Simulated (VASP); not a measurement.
Input of a VASP 6.6.1 run:

File POSCAR:

```
Si
1.0
    0.0212946715      2.7108588908      2.6895642193
    2.7108588908      0.0212946715      2.6895642193
    2.7321535623      2.7321535623      0.0000000000
Si
2
Direct
    0.0011229877      0.0011229877     -0.0011229877
    0.2488770123      0.2488770123      0.2511229877
```

Contents of INCAR.step1:

```
PREC = Accurate
ENCUT = 500
EDIFF = 1E-8
ISMEAR = 0
SIGMA = 0.01
LREAL = False
LASPH = True
NELM = 60
ALGO = Normal
LWAVE = True
LCHARG = False
GGA = PS
```

Contents of INCAR.step2:

```
PREC = Accurate
ENCUT = 500
EDIFF = 1E-8
ISMEAR = 0
SIGMA = 0.01
LREAL = False
LASPH = True
NELM = 1
ALGO = Exact
LWAVE = True
LCHARG = False
GGA = PS
NBANDS = 220
LOPTICS = True
ISTART = 1
```

Contents of INCAR.step3:

```
PREC = Accurate
ENCUT = 500
EDIFF = 1E-8
ISMEAR = 0
SIGMA = 0.01
LREAL = False
LASPH = True
ALGO = EVGW0
LWAVE = False
LCHARG = False
GGA = PS
NELMGW = 1
NBANDS = 220
ENCUTGW = 180.0
NOMEGA = 96
PRECFOCK = Fast
ISTART = 1
NBANDSGW = 12
OMEGAMAX = 20
```

KPOINTS

```
regular mesh
0
Gamma
  4 4 4
```

Potentials or basis: VASP PAW PBE potentials, release 64 (Si_GW).

The run is started by

```bash
$ cat potpaw_PBE.64/Si_GW/POTCAR > POTCAR
$ cp INCAR.step1 INCAR
$ mpirun -np 1 vasp_std > vasp.out
$ cp INCAR.step2 INCAR
$ mpirun -np 1 vasp_std > vasp.out
$ cp INCAR.step3 INCAR
$ mpirun -np 1 vasp_std > vasp.out
```

Q: What does it give for the quasiparticle gap?

A: 0.94 eV.

Q: Estimate the least direct quasiparticle gap.

A: 3.05 eV.

Q: Estimate the band gap of the starting levels on the mesh.

A: 0.32 eV.

Q: Predict the least direct gap of the starting levels on the mesh.

A: 2.37 eV.

Caveat: the k points lie up to 0.51 Å⁻¹ apart; screening cutoff and mesh are small and nothing is extrapolated, so the quasiparticle values aren't converged.

The VASP run behind this (2 atoms in its input) took 3.1 min of wall time on one MPI rank of Intel Xeon 6975P-C (Granite Rapids). The host was shared, so the time is rough.

A closer look at the VASP input:

The output of the VASP run above holds a warning:

```
Automatic setting of frequency mesh for GW failed. Frequency mesh
properly not suitable for determining QP energies. Consider
increasing number of kpoints.
```

The frequency grid, with NOMEGA = 96 and OMEGAMAX = 20, is too coarse for a Kohn–Sham gap of 0.32 eV. The warning speaks of k-points, but it appears when OMEGAMAX/NOMEGA is more than about half the Kohn–Sham gap, and a denser frequency grid ends it on the same k mesh.

The run was repeated with this line in the INCAR, all else as before:

```
NOMEGA = 192
```

The warning no longer appears. A third run, with NOMEGA = 288, tests whether that is enough.

|  | first run | second run | third run |
| --- | --- | --- | --- |
| quasiparticle gap (eV) | 0.94 | 0.93 | 0.93 |
| least direct quasiparticle gap (eV) | 3.05 | 3.04 | 3.05 |

Here the coarse grid did little harm: the three values of the gap lie within 0.01 eV, and those of the direct gap within 0.01 eV. That could only be known by checking. The k mesh, the bands and the response cutoff are unchanged, so this says nothing about their convergence.

All runs used VASP 6.6.1, the later ones in a build with local bug fixes that don't change this comparison. The second took 5.9 min on one core of an Intel Xeon Platinum 8375C, on a shared host.
